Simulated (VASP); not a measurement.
Crystal: Si5Te.

```
CELL_PARAMETERS angstrom
3.03912 0.00000 0.00000
0.00000 3.03912 0.00000
0.00000 0.00000 11.68092
ATOMIC_POSITIONS crystal
Si 0.50000 0.50000 0.35809
Si 0.50000 0.50000 0.64191
Si 0.00000 0.00000 0.23173
Si 0.00000 0.00000 0.76827
Si 0.00000 0.00000 0.50000
Te 0.50000 0.50000 0.00000
```

The cell was built from a structure type or drawn by symmetry, and may not be a known phase.

| Quantity | Value |
| --- | --- |
| Program | VASP 6.6.1 |
| Task | relaxation of cell and atoms |
| Functional | PBE |
| Potentials or basis | VASP PAW PBE potentials, release 64 (Si, Te) |
| Cutoff | 600 eV |
| k mesh | 12 × 12 × 4 |
| Occupations | gaussian, width 0.1 eV |
| Spin | no spin polarisation |

At the start: pressure -0.1 GPa; volume 17.98 Å³/atom.

**Question.** How do energy, volume and symmetry change on relaxing?

**Answer.** Over 36 steps the energy falls by 93.4 meV/atom and the volume is 18.07 Å³/atom (+0.5 %); space group P4/mmm (No. 123, to 0.1 Å) before and after.

The path:
| step | energy change (eV) | largest force (eV/Å) | pressure (GPa) | volume (Å³) |
| --- | --- | --- | --- | --- |
| 1 | 0.0000 | 0.1814 | -0.06 | 107.89 |
| 2 | -0.0122 | 0.1318 | -0.12 | 107.78 |
| 3 | -0.0346 | 0.1039 | -0.33 | 107.43 |
| 4 | -0.1588 | 0.3498 | -0.53 | 106.52 |
| 5 | -0.3155 | 0.8997 | 1.60 | 103.84 |
| 6 | -0.3136 | 0.5690 | 0.36 | 104.85 |
| 7 | -0.3297 | 0.7996 | 1.00 | 104.18 |
| 8 | -0.3325 | 0.6046 | 0.62 | 104.52 |
| 9 | -0.3339 | 0.6979 | 0.75 | 104.39 |
| 10 | -0.3383 | 0.7531 | 0.76 | 104.43 |
| 11 | -0.3404 | 0.7724 | 0.83 | 104.46 |
| 12 | -0.3458 | 0.7980 | 1.03 | 104.51 |
| 13 | -0.3339 | 1.0505 | 1.24 | 104.58 |
| 14 | -0.3480 | 0.8486 | 1.09 | 104.53 |
| 15 | -0.3616 | 0.8096 | 0.88 | 104.78 |
| 16 | -0.3959 | 0.7030 | 0.31 | 105.52 |
| 17 | -0.4396 | 0.5219 | -0.80 | 106.99 |
| 18 | -0.4469 | 0.1987 | -2.51 | 109.94 |
| 19 | -0.4561 | 0.3369 | -1.88 | 108.61 |
| 20 | -0.4878 | 0.2587 | -0.94 | 107.33 |
| 21 | -0.5075 | 0.1224 | 0.76 | 105.37 |
| 22 | -0.5300 | 0.0727 | 0.72 | 105.63 |
| 23 | -0.5226 | 0.1774 | 0.47 | 106.35 |
| 24 | -0.5438 | 0.1369 | 0.63 | 105.97 |
| 25 | -0.5438 | 0.1338 | 0.64 | 105.96 |
| 26 | -0.5479 | 0.1641 | 0.01 | 106.97 |
| 27 | -0.5486 | 0.1823 | -0.40 | 107.64 |
| 28 | -0.5520 | 0.1347 | -0.36 | 107.82 |
| 29 | -0.5552 | 0.0552 | -0.26 | 108.15 |
| 30 | -0.5584 | 0.0632 | 0.12 | 107.89 |
| 31 | -0.5586 | 0.0660 | 0.25 | 107.80 |
| 32 | -0.5594 | 0.0539 | 0.08 | 108.13 |
| 33 | -0.5597 | 0.0408 | -0.11 | 108.49 |
| 34 | -0.5602 | 0.0122 | -0.09 | 108.59 |
| 35 | -0.5602 | 0.0119 | -0.09 | 108.59 |
| 36 | -0.5603 | 0.0092 | 0.03 | 108.42 |

Final structure:
```xyz
6
Lattice="3.2945 0.0000 0.0000 0.0000 3.2945 0.0000 0.0000 0.0000 9.9898" Properties=species:S:1:pos:R:3 pbc="T T T"
Si    1.6472    1.6472    3.6148
Si    1.6472    1.6472    6.3750
Si    0.0000    0.0000    2.5328
Si    0.0000    0.0000    7.4570
Si    0.0000    0.0000    4.9949
Te    1.6472    1.6472    0.0000
```

Caveat: the highest band isn't always empty, so the run may have too few bands.

The PBE cell relaxation behind this (6 atoms in its input) took 66 min (wall time) on one MPI rank of Intel Xeon 8259CL. The command was `mpirun -np 1 vasp_std > vasp.out`. The host was shared, so the time is rough.

Checking the settings:

The output of the VASP run above holds a warning:

```
Your highest band is occupied at some k-points! Unless you are
performing a calculation for an insulator or semiconductor, without
unoccupied bands, you have included TOO FEW BANDS!! Please increase
the parameter NBANDS in file INCAR to ensure that the highest band
is unoccupied at all k-points. It is always recommended to include
a few unoccupied bands to accelerate the convergence of
molecular-dynamics runs (even for insulators or semiconductors),
since the presence of unoccupied bands improves wavefunction
prediction and helps to suppress 'band-crossings'.
```

With 17 bands the highest one wasn't always empty. A run without an empty band can't tell whether further states should be occupied, and if they should, its results are off.

So the calculation was run again with this line in the INCAR, and nothing else changed:

```
NBANDS = 24
```

The warning no longer appears.

|  | first run | second run |
| --- | --- | --- |
| relaxed volume per atom (Å³) | 18.07 | 18.06 |
| relaxed length of the first cell vector (Å) | 3.294 | 3.294 |
| relaxed length of the third cell vector (Å) | 9.990 | 9.986 |

Here the values hardly move, which could only be known by checking. The table's cell vectors are those of the input file, which needn't be the axes named or drawn above.

Both runs used VASP 6.6.1, the later one in a build with local bug fixes. The second took 20 min on one core of an Intel Xeon 6975P-C, on a shared host.
